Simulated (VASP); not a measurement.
# SrTiO3 (Tausonite): input slips in a phonon run and what they do, part 2 of 2

Aim: see how common mistakes in a phonon run show up, on SrTiO3 (Tausonite). The starting structure is a measured crystal structure from the Crystallography Open Database.

VASP 6.6.1.

Results so far: reference T1u (3) 560.3 cm⁻¹.

### Step 3. Modes with low precision and real-space projectors

Level of this step: LDA; plane waves and PAW (Sr_sv, Ti_sv, O) (VASP).

A slip made on purpose: low precision and real-space projectors. Against step 2 the input has PREC = Low and LREAL = Auto (also changed: NELM).

INCAR

```
SYSTEM = SrTiO3
PREC = Low
ENCUT = 520
EDIFF = 1E-08
NELM = 60
ISMEAR = 0
SIGMA = 0.03
LREAL = Auto
ALGO = Normal
GGA = CA
NBANDS = 26
LASPH = .TRUE.
LORBIT = 11
LWAVE = .FALSE.
LCHARG = .FALSE.
KPAR = 16
IBRION = 6
NFREE = 2
POTIM = 0.015
NSW = 1
ISIF = 2
```

POSCAR

```
SrTiO3
1.0
    3.8611251503      0.0000000000      0.0000000000
    0.0000000000      3.8611251503      0.0000000000
    0.0000000000      0.0000000000      3.8611251503
Sr Ti O
1 1 3
Direct
    0.5000000000      0.5000000000      0.5000000000
    0.0000000000      0.0000000000      0.0000000000
    0.0000000000      0.0000000000      0.5000000000
    0.0000000000      0.5000000000      0.0000000000
    0.5000000000      0.0000000000      0.0000000000
```

KPOINTS

```
Automatic mesh
0
Gamma
6 6 6
0 0 0
```

Potentials, in the order of the species: Sr_sv, Ti_sv and O (LDA family, release 64).

Launch:

```
> mpirun -np 16 vasp_std
```

Output:

```text
[banner, memory and clock lines left out]
running   16 mpi-ranks, on    1 nodes
[...]
[... a notice as in an earlier step ...]

|                                                                             |
|               ----> ADVICE to this user running VASP <----                  |
|                                                                             |
|     You have a (more or less) 'small supercell' and for smaller cells       |
|     it is recommended to use the reciprocal-space projection scheme!        |
|     The real-space optimization is not efficient for small cells and it     |
|     is also less accurate ...                                               |
|     Therefore, set LREAL=.FALSE. in the INCAR file.                         |
|                                                                             |

 LDA part: xc-table for (Slater(with rela. corr.)+CA(PZ))
 , standard interpolation
 POSCAR, INCAR and KPOINTS ok, starting setup
[...]
entering main loop
[...]
DAV:   1     0.420805287839E+03    0.42081E+03   -0.20914E+04  1040   0.168E+03
DAV:   2    -0.127751436428E+02   -0.43358E+03   -0.41836E+03  1216   0.459E+02
DAV:   3    -0.519028448655E+02   -0.39128E+02   -0.38931E+02  1196   0.137E+02
DAV:   4    -0.540764765759E+02   -0.21736E+01   -0.21711E+01  1816   0.278E+01
[...]
DAV:  17    -0.441914011116E+02   -0.48848E-07   -0.29194E-07  1590   0.494E-03    0.186E-03
DAV:  18    -0.441914010707E+02    0.40885E-07   -0.17378E-07  1250   0.613E-03    0.441E-04
DAV:  19    -0.441914010706E+02    0.16098E-09   -0.75489E-09   792   0.701E-04
   1 F= -.44191401E+02 E0= -.44191401E+02  d E =-.911993E-45
[... from here on, the cycles between the ionic steps are left out ...]
   2 F= -.44191167E+02 E0= -.44191167E+02  d E =-.104353E-44
   3 F= -.44191167E+02 E0= -.44191167E+02  d E =-.112630E-44
   4 F= -.44188318E+02 E0= -.44188318E+02  d E =-.107988E-44
   5 F= -.44188318E+02 E0= -.44188318E+02  d E =-.109107E-44
   6 F= -.44188939E+02 E0= -.44188939E+02  d E =-.152670E-44
   7 F= -.44188939E+02 E0= -.44188939E+02  d E =-.150681E-44
   8 F= -.44187829E+02 E0= -.44187829E+02  d E =-.131507E-44
   9 F= -.44187829E+02 E0= -.44187829E+02  d E =-.130740E-44
 Finite differences progress:
  Degree of freedom:   4/  4
  Displacement:        2/  2
  Total:               8/  8
```

It took 39 s on 16 MPI ranks of Intel Xeon Platinum 8259CL at 2.50GHz (Skylake/Cascade Lake), shared host; peak memory 3.5 GiB; 8.1 min of CPU time.

From OUTCAR (step 3):

```text
  Total       -0.6431846     -0.6431846     -0.4305706      0.0000000      0.0000000      0.0000000
  in kB      -17.9021262    -17.9021262    -11.9843174      0.0000000      0.0000000      0.0000000
  external PRESSURE =     -15.9295232 kB  Pullay stress =       0.0000000 kB

 POSITION                                       TOTAL-FORCE (eV/Angst)
 -----------------------------------------------------------------------------------
      1.93056      1.93056      1.93056        -0.000000      0.000000     -0.087977
      0.00000      0.00000      0.00000        -0.000000      0.000000     -0.091679
      0.00000      0.00000      1.91556        -0.000000      0.000000      0.489393
      0.00000      1.93056      0.00000         0.000000      0.000000     -0.154868
      1.93056      0.00000      0.00000         0.000000      0.000000     -0.154868
 -----------------------------------------------------------------------------------
    total drift:                               -0.000002      0.000000      0.348659

  FREE ENERGIE OF THE ION-ELECTRON SYSTEM (eV)
  ---------------------------------------------------
  free  energy   TOTEN  =       -44.1878289628 eV

  energy  without entropy=      -44.1878289628  energy(sigma->0) =      -44.18782896

[... 2 parts as in an earlier step ...]

[... 1 further part left out ...]
[key lines of the parts left out:]
E-fermi :   4.4576
```

Three frequencies should lie near zero, those of the translations, and here fewer than three do (the smallest in size are -99.8, -99.8 and -99.8 cm⁻¹), so no mode of this run is used. As printed, the frequencies run from -99.8 to 842.3 cm⁻¹, imaginary ones as negative numbers.

The last energy, forces and stress in OUTCAR belong to the last displaced cell, not to that of POSCAR.

### Step 4. Modes with a loose electronic threshold

A slip made on purpose: a loose electronic threshold. Against step 2 the input has EDIFF = 1E-04 (also changed: NELM).

Edit INCAR of step 3 so:

```diff
@@ -1,5 +1,5 @@
 SYSTEM = SrTiO3
-PREC = Low
+PREC = Accurate
 ENCUT = 520
-EDIFF = 1E-08
+EDIFF = 1E-04
 NELM = 60
@@ -7,3 +7,3 @@
 SIGMA = 0.03
-LREAL = Auto
+LREAL = .FALSE.
 ALGO = Normal
```

POSCAR is that of step 3.

KPOINTS is that of step 3.

Launch:

```
> mpirun -np 16 vasp_std
```

Output:

```text
[banner, memory and clock lines left out]
running   16 mpi-ranks, on    1 nodes
[...]
[... a notice as in an earlier step ...]

 LDA part: xc-table for (Slater(with rela. corr.)+CA(PZ))
 , standard interpolation
 POSCAR, INCAR and KPOINTS ok, starting setup
[...]
entering main loop
       N       E                     dE             d eps       ncg     rms          rms(c)
[... 11 cycles as in an earlier step ...]
DAV:  12    -0.441769840321E+02    0.19229E-04   -0.21704E-03  1264   0.522E-01    0.628E-02
DAV:  13    -0.441770058799E+02   -0.21848E-04   -0.27432E-04  1000   0.123E-01
   1 F= -.44177006E+02 E0= -.44177006E+02  d E =-.238164E-47
[... from here on, the cycles between the ionic steps are left out ...]
   2 F= -.44176566E+02 E0= -.44176566E+02  d E =-.106222E-45
   3 F= -.44176558E+02 E0= -.44176558E+02  d E =-.162282E-45
   4 F= -.44176629E+02 E0= -.44176629E+02  d E =-.577172E-45
   5 F= -.44176638E+02 E0= -.44176638E+02  d E =-.190671E-44
   6 F= -.44176558E+02 E0= -.44176558E+02  d E =-.108979E-44
   7 F= -.44176562E+02 E0= -.44176562E+02  d E =-.437840E-45
   8 F= -.44175477E+02 E0= -.44175477E+02  d E =-.530412E-45
   9 F= -.44175468E+02 E0= -.44175468E+02  d E =-.411024E-45
 Finite differences progress:
  Degree of freedom:   4/  4
  Displacement:        2/  2
  Total:               8/  8
```

Run time: 34 s. Hardware: 16 MPI ranks; peak memory 4.7 GiB.

Parts of OUTCAR (step 4):

```text
  Total       -0.0146447     -0.0146447      0.0039032      0.0000000      0.0000000      0.0000000
  in kB       -0.4076142     -0.4076142      0.1086409      0.0000000      0.0000000      0.0000000
  external PRESSURE =      -0.2355292 kB  Pullay stress =       0.0000000 kB

 POSITION                                       TOTAL-FORCE (eV/Angst)
 -----------------------------------------------------------------------------------
      1.93056      1.93056      1.93056        -0.000000      0.000000     -0.019446
      0.00000      0.00000      0.00000        -0.000000      0.000000     -0.016799
      0.00000      0.00000      1.91556         0.000000      0.000000      0.212349
      0.00000      1.93056      0.00000        -0.000000      0.000000     -0.088052
      1.93056      0.00000      0.00000         0.000000      0.000000     -0.088052
 -----------------------------------------------------------------------------------
    total drift:                               -0.012540     -0.000000      0.011088

  FREE ENERGIE OF THE ION-ELECTRON SYSTEM (eV)
  ---------------------------------------------------
  free  energy   TOTEN  =       -44.1754680349 eV

  energy  without entropy=      -44.1754680349  energy(sigma->0) =      -44.17546803

[... 2 parts as in an earlier step ...]

[... 1 further part left out ...]
[key lines of the parts left out:]
E-fermi :   4.4577
```

Three frequencies should lie near zero, those of the translations, and here fewer than three do (the smallest in size are -27.3, -27.3 and -27.3 cm⁻¹), so no mode of this run is used. As printed, the frequencies run from -27.3 to 582.1 cm⁻¹, imaginary ones as negative numbers.

### Step 5. Modes with a cutoff far too low

A slip made on purpose: a cutoff far too low. Against step 2 the input has ENCUT = 220 (also changed: NELM).

Edit INCAR of step 4 so:

```diff
@@ -2,4 +2,4 @@
 PREC = Accurate
-ENCUT = 520
-EDIFF = 1E-04
+ENCUT = 220
+EDIFF = 1E-08
 NELM = 60
```

POSCAR is that of step 4.

KPOINTS is that of step 4.

Launch:

```
> mpirun -np 16 vasp_std
```

Output:

```text
[... set-up lines as in an earlier step ...]
 entering main loop
       N       E                     dE             d eps       ncg     rms          rms(c)
DAV:   1     0.239866885859E+03    0.23987E+03   -0.13050E+04  1066   0.931E+02
DAV:   2    -0.350902216384E+02   -0.27496E+03   -0.26600E+03  1294   0.314E+02
DAV:   3    -0.514830954815E+02   -0.16393E+02   -0.16348E+02  1514   0.805E+01
DAV:   4    -0.518692627620E+02   -0.38617E+00   -0.38569E+00  1576   0.982E+00
[...]
DAV:  16    -0.454188025942E+02    0.22038E-07   -0.18985E-06  1538   0.110E-02    0.342E-03
DAV:  17    -0.454188024730E+02    0.12125E-06   -0.49371E-07  1392   0.663E-03    0.512E-04
DAV:  18    -0.454188024728E+02    0.20691E-09   -0.13708E-08   988   0.105E-03
   1 F= -.45418802E+02 E0= -.45418802E+02  d E =-.430668E-23
[... from here on, the cycles between the ionic steps are left out ...]
   2 F= -.45418261E+02 E0= -.45418261E+02  d E =-.568269E-23
   3 F= -.45418261E+02 E0= -.45418261E+02  d E =-.530059E-23
   4 F= -.45417438E+02 E0= -.45417438E+02  d E =-.419487E-23
   5 F= -.45417438E+02 E0= -.45417438E+02  d E =-.415534E-23
   6 F= -.45418160E+02 E0= -.45418160E+02  d E =-.556910E-23
   7 F= -.45418160E+02 E0= -.45418160E+02  d E =-.582424E-23
   8 F= -.45415928E+02 E0= -.45415928E+02  d E =-.491226E-23
   9 F= -.45415928E+02 E0= -.45415928E+02  d E =-.491958E-23
 Finite differences progress:
  Degree of freedom:   4/  4
  Displacement:        2/  2
  Total:               8/  8
```

Run time: 22 s. Hardware: 16 MPI ranks; peak memory 2.7 GiB.

Parts of OUTCAR (step 5):

```text
  Total      -45.3801381    -45.3801381    -45.3758308      0.0000000     -0.0000000      0.0000000
  in kB    -1263.0913479  -1263.0913479  -1262.9714576      0.0000000     -0.0000000      0.0000000
  external PRESSURE =   -1263.0513845 kB  Pullay stress =       0.0000000 kB

 POSITION                                       TOTAL-FORCE (eV/Angst)
 -----------------------------------------------------------------------------------
      1.93056      1.93056      1.93056        -0.000000      0.000000     -0.017392
      0.00000      0.00000      0.00000        -0.000000      0.000000     -0.154618
      0.00000      0.00000      1.91556         0.000000      0.000000      0.383375
      0.00000      1.93056      0.00000         0.000000      0.000000     -0.105683
      1.93056      0.00000      0.00000        -0.000000      0.000000     -0.105683
 -----------------------------------------------------------------------------------
    total drift:                               -0.000003      0.000000      0.000519

  FREE ENERGIE OF THE ION-ELECTRON SYSTEM (eV)
  ---------------------------------------------------
  free  energy   TOTEN  =       -45.4159279369 eV

  energy  without entropy=      -45.4159279369  energy(sigma->0) =      -45.41592794

[... 1 part as in an earlier step ...]

[... 2 further parts left out ...]
[key lines of the parts left out:]
E-fermi :   4.4474
```

With a cutoff far too low the modes are T1u (3) 726.3, T2u 285.9, T1u (2) 276.4, T1u (1) 164.6 cm⁻¹; the largest shift is +166.0 cm⁻¹, in T1u (3), from the reference.

### Step 6. Modes with one-sided displacements

A slip made on purpose: one-sided displacements. Against step 2 the input has NFREE = 1 (also changed: NELM).

Edit INCAR of step 5 so:

```diff
@@ -2,3 +2,3 @@
 PREC = Accurate
-ENCUT = 220
+ENCUT = 520
 EDIFF = 1E-08
@@ -17,3 +17,3 @@
 IBRION = 6
-NFREE = 2
+NFREE = 1
 POTIM = 0.015
```

POSCAR is that of step 5.

KPOINTS is that of step 5.

Launch:

```
> mpirun -np 16 vasp_std
```

Output:

```text
[... set-up lines as in an earlier step ...]
 entering main loop
       N       E                     dE             d eps       ncg     rms          rms(c)
[... 19 cycles as in an earlier step ...]
   1 F= -.44177001E+02 E0= -.44177001E+02  d E =-.713526E-45
[...]
2 F= -.44176560E+02 E0= -.44176560E+02  d E =-.622099E-45
[...]
3 F= -.44176632E+02 E0= -.44176632E+02  d E =-.627345E-45
[...]
4 F= -.44176558E+02 E0= -.44176558E+02  d E =-.878559E-45
[...]
5 F= -.44175461E+02 E0= -.44175461E+02  d E =-.772547E-45
 Finite differences progress:
  Degree of freedom:   4/  4
  Displacement:        1/  1
  Total:               4/  4
```

The job ended after 35 s (16 MPI ranks; peak memory 4.5 GiB).

From OUTCAR (step 6):

```text
  Total        0.0127120      0.0127120      0.0263461      0.0000000      0.0000000      0.0000000
  in kB        0.3538195      0.3538195      0.7333069      0.0000000      0.0000000      0.0000000
  external PRESSURE =       0.4803153 kB  Pullay stress =       0.0000000 kB

 POSITION                                       TOTAL-FORCE (eV/Angst)
 -----------------------------------------------------------------------------------
      1.93056      1.93056      1.93056        -0.000000      0.000000      0.018276
      0.00000      0.00000      0.00000         0.000000      0.000000      0.016894
      0.00000      0.00000      1.94556        -0.000000      0.000000     -0.205202
      0.00000      1.93056      0.00000        -0.000000      0.000000      0.085016
      1.93056      0.00000      0.00000         0.000000      0.000000      0.085016
 -----------------------------------------------------------------------------------
    total drift:                                0.000299     -0.000000     -0.000244

  FREE ENERGIE OF THE ION-ELECTRON SYSTEM (eV)
  ---------------------------------------------------
  free  energy   TOTEN  =       -44.1754613701 eV

  energy  without entropy=      -44.1754613701  energy(sigma->0) =      -44.17546137

[... 2 parts as in an earlier step ...]

[... 1 further part left out ...]
[key lines of the parts left out:]
E-fermi :   4.4575
```

With one-sided displacements the modes are T1u (3) 560.3, T2u 225.1, T1u (2) 171.5, T1u (1) 52.6 cm⁻¹, as with the reference.

### Step 7. All runs side by side

```
                                    run                 ended  T1u (3)    T2u  T1u (2)  T1u (1)  core minutes
                              reference             converged    560.3  225.1    171.5     52.6          16.5
low precision and real-space projectors  finished, not usable        -      -        -        -          10.4
           a loose electronic threshold  finished, not usable        -      -        -        -          9.07
                   a cutoff far too low             converged    726.3  285.9    276.4    164.6          5.87
                one-sided displacements             converged    560.3  225.1    171.5     52.6          9.33
```

Modes are in cm⁻¹, degenerate ones as one, matched between runs by symmetry and order. A number in brackets counts the listed modes of one symmetry from the lowest. The symmetry labels come from an automatic analysis and can be wrong where levels nearly coincide. Core minutes are wall time times ranks of the run shown, on a shared host.

### Step 8. Summary of results

```yaml
t1u_3_reference: 560.3 cm⁻¹
t1u_1_reference: 52.6 cm⁻¹
t1u_3_a_cutoff_far_too_low: 726.3 cm⁻¹
t1u_1_a_cutoff_far_too_low: 164.6 cm⁻¹
t1u_3_one_sided_displacements: 560.3 cm⁻¹
t1u_1_one_sided_displacements: 52.6 cm⁻¹
run_with_low_precision_and_real_space_projectors: finished, not usable
run_with_a_loose_electronic_threshold: finished, not usable
```

**Reading.** Finished, but so rough that the translations don't all come out near zero: low precision and real-space projectors and a loose electronic threshold. Finished, but with signs in the output that stand out against the reference: a cutoff far too low, with modes off by up to +166 cm⁻¹, in T1u (3) (signs: a pressure of -126.3 GPa on the undisplaced cell). Little came of one-sided displacements in this material. The frequencies are harmonic, and the splitting of polar modes by their long-range field is left out. Further runs on this material are not shown.

### Going back: too coarse a k mesh for the modes

The input and log of the run discussed here aren't shown above.

The reference modes, of the phonon run of SrTiO3 at LDA with ENCUT = 520, a 6×6×6 mesh, PREC = Accurate, EDIFF = 1e-08 and a volume of 11.51 Å³ an atom, come from a 6×6×6 mesh. Force constants can need a much denser mesh than the energy does, above all for a soft mode, which is a small difference of large terms, or where a displacement moves states near the Fermi level. VASP doesn't warn of that.

Below, "first run" is the phonon run of SrTiO3 at LDA with ENCUT = 520, a 6×6×6 mesh, PREC = Accurate, EDIFF = 1e-08 and a volume of 11.51 Å³ an atom, whose input and log are not printed here. The reruns have denser meshes. Changes from the first run's INCAR to the rerun's:

```diff
-KPAR = 16
+KPAR = 4
```

The rerun's KPOINTS:

```
Automatic mesh
0
Gamma
12 12 12
0 0 0
```

KPAR sets how the ranks divide the work, and VASP may round the number of bands up to suit it. The runs side by side (optical modes are numbered from each first run's own lowest and followed by their patterns; imaginary ones are negative):

| run | k mesh | optical mode 1 (cm⁻¹) | optical mode 4 (cm⁻¹) | optical mode 7 (cm⁻¹) | wall time |
| --- | --- | --- | --- | --- | --- |
| first run | 6×6×6 | 52.6 | 171.5 | 225.1 | 62 s on 16 ranks |
| the same again | 6×6×6 | 52.6 | 171.5 | 225.1 | 42 s on 16 ranks |
| test | 8×8×8 | 64.5 | 172.8 | 226.8 | 65 s on 16 ranks |
| test | 10×10×10 | 65.6 | 172.9 | 227.0 | 1.7 min on 16 ranks |
| rerun | 12×12×12 | 65.7 | 172.9 | 227.0 | 4.4 min on 8 ranks |

The last three rows agree within 1.3 cm⁻¹, so the tabulated values have converged to about that. The first run was on 16 MPI ranks of Intel Xeon Platinum 8259CL at 2.50GHz (Skylake/Cascade Lake), shared host. The later ones used another build of VASP 6.6.1, on AMD EPYC (Zen 4) in virtual machines on shared hosts.

Optical mode 1 goes from 52.6 to 65.7 cm⁻¹ (+24.9 %). The rerun replaces the reference's values. Runs above that weren't repeated still carry their own mesh's error, and shouldn't be taken as converged.

[Lines on the potential files, build, host, timing and source positions are cut from VASP's logs without a mark.]

[Logs are printed without paths, hosts, clocks, repeated set-up lines and the standing remarks that a program may print on its own settings, such as how far it seeks lower states.]

[Hosts, paths, dates, database ids (printed as entryN), source tags and the programs' standing remarks are cut or masked in the printed files.]
